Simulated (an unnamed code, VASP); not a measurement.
# Sr3BiN in two plane-wave programs, part 2 of 2

One calculation is typed for both programs; each brings its own data sets. How far apart do they land? The cell is taken from a series of runs on this material, whose earlier steps may have relaxed, scaled, displaced or heated it; both programs get it as it stands.

VASP 6.6.1 and the unnamed code.

So far: Starting point; the unnamed code: G0W0 gap, LDA; VASP: G0W0 gap, LDA.

**3. VASP: G0W0 gap, LDA (continued)**

Level of this step: G0W0 on LDA; plane waves and PAW (Sr_sv_GW, Bi_d_GW, N_GW) (VASP).

Numbers of over 12 decimals in the logs are rounded to 6 here.

Parts of OUTCAR (step 3):

```text
ion  position               nearest neighbor table
   1  0.500  0.500  0.000-   5 2.62   5 2.62
   2  0.000  0.500  0.500-   5 2.62   5 2.62
   3  0.500  0.000  0.500-   5 2.62   5 2.62
   4  0.000  0.000  0.000-
   5  0.500  0.500  0.500-   1 2.62   2 2.62   3 2.62   1 2.62   3 2.62   2 2.62

  LATTYP: Found a simple cubic cell.
 ALAT       =     5.2349399300

 Subroutine GETGRP returns: Found 48 space group operations
 (whereof 48 operations were pure point group operations)

The static configuration has the point symmetry O_h .

 Found      4 irreducible k-points:

   k-points           NKPTS =      4   k-points in BZ     NKDIM =      8   number of bands    NBANDS=    200

   dimension x,y,z NGX =    36 NGY =   36 NGZ =   36
   dimension x,y,z NGXF=    72 NGYF=   72 NGZF=   72

   ENCUT  =  450.0 eV  33.07 Ry    5.75 a.u.   9.05  9.05  9.05*2*pi/ulx,y,z

   NELECT =      52.0000    total number of electrons

  energy-cutoff  :      450.00
  volume of cell :      143.46
      direct lattice vectors                 reciprocal lattice vectors
     5.234939930  0.000000000  0.000000000     0.191024159  0.000000000  0.000000000
     0.000000000  5.234939930  0.000000000     0.000000000  0.191024159  0.000000000
     0.000000000  0.000000000  5.234939930     0.000000000  0.000000000  0.191024159

 k-points in reciprocal lattice and weights: Automatic mesh
   0.00000000  0.00000000  0.00000000       0.125
   0.50000000  0.00000000  0.00000000       0.375
   0.50000000  0.50000000  0.00000000       0.375
   0.50000000  0.50000000  0.50000000       0.125

 E-fermi :   3.9350

 QP shifts <psi_nk| G(iteration)W_0 |psi_nk>: iteration 1
 for sc-GW calculations column KS-energies equals QP-energies in previous step
 and V_xc(KS)=  KS-energies - (<T + V_ion + V_H > + <T+V_H+V_ion>^1  + <V_x>^1)
 k-point   1 :       0.0000    0.0000    0.0000
  band No.  KS-energies  QP-energies   sigma(KS)   V_xc(KS)     V^pw_x(r,r')   Z            occupation Imag(sigma)
    ...
     23       2.9513       2.6260     -12.2936     -11.8871     -14.4345       0.8003       2.0000       0.4808
     24       3.8662       3.7822     -14.3286     -14.2204     -16.8861       0.7759       2.0000       0.5130
     25       3.8662       3.7822     -14.3286     -14.2204     -16.8861       0.7759       2.0000       0.5130
     26       3.8662       3.7822     -14.3286     -14.2204     -16.8861       0.7759       2.0000       0.5130
     27       4.0038       4.7012      -7.6683      -8.5206      -3.9867       0.8183       0.0000      -0.4706
     28       4.0038       4.7012      -7.6683      -8.5206      -3.9867       0.8183       0.0000      -0.4706
     29       4.1079       4.8637      -8.7276      -9.6495      -5.1031       0.8199       0.0000      -0.4281
     30       5.0441       5.9627      -8.6733      -9.8002      -4.9164       0.8151       0.0000      -0.4838
    ...

 k-point   2 :       0.5000    0.0000    0.0000
  band No.  KS-energies  QP-energies   sigma(KS)   V_xc(KS)     V^pw_x(r,r')   Z            occupation Imag(sigma)
    ...
     23       2.6471       2.3756     -10.5163     -10.1841     -11.9012       0.8170       2.0000       0.3596
     24       2.6471       2.3756     -10.5163     -10.1841     -11.9012       0.8170       2.0000       0.3596
     25       3.1790       3.0457     -14.8885     -14.7154     -17.9825       0.7698       2.0000       0.6406
     26       3.1790       3.0457     -14.8885     -14.7154     -17.9825       0.7698       2.0000       0.6406
     27       5.2270       5.9657      -7.8709      -8.7737      -4.0735       0.8183       0.0000      -0.5315
     28       5.3966       6.1797      -8.7282      -9.6876      -5.0560       0.8163       0.0000      -0.4860
     29       5.5757       6.6060      -8.7379     -10.0014      -4.7025       0.8155       0.0000      -0.5529
     30       6.5181       7.5684      -8.4836      -9.7694      -4.2084       0.8168       0.0000      -0.6679
    ...

 k-point   3 :       0.5000    0.5000    0.0000
  band No.  KS-energies  QP-energies   sigma(KS)   V_xc(KS)     V^pw_x(r,r')   Z            occupation Imag(sigma)
    ...
     23       2.3764       2.2255     -12.8908     -12.6990     -15.2791       0.7866       2.0000       0.5602
     24       2.3764       2.2255     -12.8908     -12.6990     -15.2791       0.7866       2.0000       0.5602
     25       2.3871       2.1020     -10.4048     -10.0556     -11.8114       0.8164       2.0000       0.3771
     26       2.8968       2.7522     -14.4171     -14.2302     -17.4102       0.7740       2.0000       0.6439
     27       5.7579       6.4282      -8.0871      -8.9038      -4.3234       0.8208       0.0000      -0.5049
     28       6.5563       7.5014      -8.7814      -9.9376      -4.8570       0.8175       0.0000      -0.5628
     29       6.5563       7.5014      -8.7814      -9.9376      -4.8570       0.8175       0.0000      -0.5628
     30       6.5847       7.7009      -8.8235     -10.1966      -4.5444       0.8129       0.0000      -0.6643
    ...

 k-point   4 :       0.5000    0.5000    0.5000
  band No.  KS-energies  QP-energies   sigma(KS)   V_xc(KS)     V^pw_x(r,r')   Z            occupation Imag(sigma)
    ...
     23       1.4170       1.1642     -13.2095     -12.8882     -16.2466       0.7868       2.0000       0.7742
     24       2.3351       1.9313     -10.5286     -10.0337     -12.0245       0.8158       2.0000       0.3738
     25       2.3351       1.9313     -10.5286     -10.0337     -12.0245       0.8158       2.0000       0.3738
     26       2.3351       1.9313     -10.5286     -10.0337     -12.0245       0.8158       2.0000       0.3738
     27       5.5868       6.4448      -9.6112     -10.6769      -6.0905       0.8051       0.0000      -0.4726
     28       5.5868       6.4448      -9.6112     -10.6769      -6.0905       0.8051       0.0000      -0.4726
     29       5.5868       6.4448      -9.6112     -10.6769      -6.0905       0.8051       0.0000      -0.4726
     30       6.5805       7.7498      -9.4910     -10.9224      -5.5242       0.8168       0.0000      -0.5369
    ...
```

**4. Differences**

Known differences besides the potentials themselves: the two LDA forms differ slightly; fixed occupations in the unnamed code, narrow Gaussian smearing in VASP; the data sets hold 50 valence electrons in the unnamed code (on its default PAW (the set named soft_2) files) and 52 in VASP; the cutoff is 420 eV in the unnamed code and 450 eV in VASP; VASP's log shows a relativistic correction to its local exchange, the unnamed code's none; the unnamed code integrates over frequency by contour deformation, VASP on a grid of NOMEGA points; the unnamed code's G0W0 levels solve the quasiparticle equation, VASP's are linearised. Total energies have different zeros and are not compared.

Compared:

| quantity | unnamed code | VASP | difference |
| --- | --- | --- | --- |
| G0W0 gap on the mesh (eV) | 0.34 | 0.92 | -0.57 |
| Kohn-Sham gap under it (eV) | 0.15 | 0.14 | +0.01 |

VASP's log warns that its frequency grid doesn't suit quasiparticle energies on this mesh.

**5. Outcome**

```yaml
difference_in_g0w0_gap_on_the_mesh_g0w0_gap_lda: -0.57 eV
```

In words: The difference in G0W0 gap on the mesh is -0.57 eV (G0W0 gap, LDA). The data sets hold unlike numbers of valence electrons (50 in the unnamed code and 52 in VASP), so part of the differences comes from the potentials. Part of the difference in the G0W0 gap can come from VASP's linearised levels. Such differences can come from data sets, numerical settings and the points named under the comparisons, not from the functional's error against experiment.

Run times and hardware (G0W0, LDA, Sr3BiN, 5 atoms, k-mesh 2×2×2, screening cutoff 141.5 eV), on shared hosts:

| program | cutoff | bands | empty bands | frequencies | hardware | wall time |
| --- | --- | --- | --- | --- | --- | --- |
| VASP | 450 eV | 200 | – | – | 1 × NVIDIA H100 80GB HBM3 (shared with other runs) with 1 MPI rank × 3 threads of AMD EPYC 7R13 (Zen 3) | not given |
| unnamed code | 420 eV | – | 174 | contour deformation | 8 threads of Arm Neoverse V1 | 5.7 s |

Each time is that of one step. Some steps read the files of earlier runs, which need not all be listed here.

**A fault in the set-up: too few frequencies**

One thing was left open. The log of VASP's G0W0 run says:

```text
 -----------------------------------------------------------------------------
|                                                                             |
|           W    W    AA    RRRRR   N    N  II  N    N   GGGG   !!!           |
|           W    W   A  A   R    R  NN   N  II  NN   N  G    G  !!!           |
|           W    W  A    A  R    R  N N  N  II  N N  N  G       !!!           |
|           W WW W  AAAAAA  RRRRR   N  N N  II  N  N N  G  GGG   !            |
|           WW  WW  A    A  R   R   N   NN  II  N   NN  G    G                |
|           W    W  A    A  R    R  N    N  II  N    N   GGGG   !!!           |
|                                                                             |
|     Automatic setting of frequency mesh for GW failed. Frequency mesh       |
|     properly not suitable for determining QP energies. Consider             |
|     increasing number of kpoints.                                           |
|                                                                             |
 -----------------------------------------------------------------------------
```

With NOMEGA = 64 and the range left to VASP, the grid reaches 280 eV, and near 10 eV its points lie 1.54 eV apart. Its first step, 1.60 eV, is too large beside a starting gap of 0.14 eV. The warning suggests more k points, but the grid itself can be refined on the same mesh. A coarse grid also brings a wide broadening, because the default CSHIFT goes as OMEGAMAX/NOMEGA, and that shifts the quasiparticle levels.

The cure is more frequencies, with the end of the grid's dense part (OMEGAMAX) set by hand. CSHIFT is fixed as well, or the broadening would change with every grid. After a fresh ground state and empty bands, the GW step runs with these changes:

```diff
-NOMEGA = 64
+NOMEGA = 768
+MAXMEM = 1400
+OMEGAMAX = 30
+CSHIFT = 0.2
```

MAXMEM only caps each rank's memory. Started by `mpirun -np 10 vasp_std`, it gives these band edges in OUTCAR:

```text
 k-point   1 :       0.0000    0.0000    0.0000
  band No.  KS-energies  QP-energies   sigma(KS)   V_xc(KS)     V^pw_x(r,r')   Z            occupation Imag(sigma)
    ...
     26       3.8662       3.9853     -14.0534     -14.2204     -16.8861       0.7132       2.0000       0.0520
     27       4.0038       4.3898      -8.0153      -8.5206      -3.9867       0.7639       0.0000      -0.0485
```

One finer run alone wouldn't show convergence, so it is part of a series:

| run | NOMEGA | OMEGAMAX (eV) | CSHIFT (eV) | spacing near 10 eV (eV) | grid warning | gap (eV) |
| --- | --- | --- | --- | --- | --- | --- |
| first run | 64 | default | default | 1.54 | yes | 0.919 |
| the same again | 64 | default | default | 1.54 | yes | 0.919 |
| test | 192 | 30 | 0.4 | 0.12 | yes | 0.431 |
| test | 192 | 30 | 0.2 | 0.12 | yes | 0.407 |
| test | 384 | 30 | 0.2 | 0.06 | yes | 0.398 |
| rerun | 768 | 30 | 0.2 | 0.05 | no | 0.405 |

Doubling the grid from 384 to 768 points moves the gap by 7 meV, and the warning is gone. By the logs the larger grid is hardly any finer near 10 eV, so it doesn't test the spacing there. Halving the broadening from 0.4 to 0.2 eV moves it by 24 meV. Apart from that spacing, the rerun is converged in the frequency integration to about 0.03 eV. The first run was on 1 × NVIDIA H100 80GB HBM3 (shared with other runs) with 1 MPI rank × 3 threads of AMD EPYC 7R13 (Zen 3), shared host. The new runs used another build of VASP 6.6.1, on 10 MPI ranks of AMD EPYC (Zen 4) in a virtual machine, shared host.

The quasiparticle gap on this mesh is 0.40 eV, not 0.92 eV: the first grid put it 0.51 eV (127 %) too high. The GW correction to the starting gap is +0.27 eV in place of +0.78 eV. Any other number that rests on VASP's first quasiparticle levels is still that of the coarse grid. The reruns keep the bands, response cutoff and k mesh of the first, so they say nothing about convergence in those.

Beside the unnamed code, whose run is unchanged:

| quantity (eV) | unnamed code | VASP, first | VASP, rerun | difference, first | difference, rerun |
| --- | --- | --- | --- | --- | --- |
| G0W0 gap | 0.34 | 0.92 | 0.40 | -0.57 | -0.06 |

The two programs' G0W0 gaps were 0.57 eV apart, and now are 0.06 eV apart. Most of the first difference came from VASP's frequency grid.

[Lines on the potential files, build, host, timing and source positions are cut from VASP's logs without a mark.]

[Logs are printed without paths, hosts, clocks, repeated set-up lines and the standing remarks that a program may print on its own settings, such as how far it seeks lower states.]

[Hosts, paths, dates, database ids (printed as entryN), source tags and the programs' standing remarks are cut or masked in the printed files.]
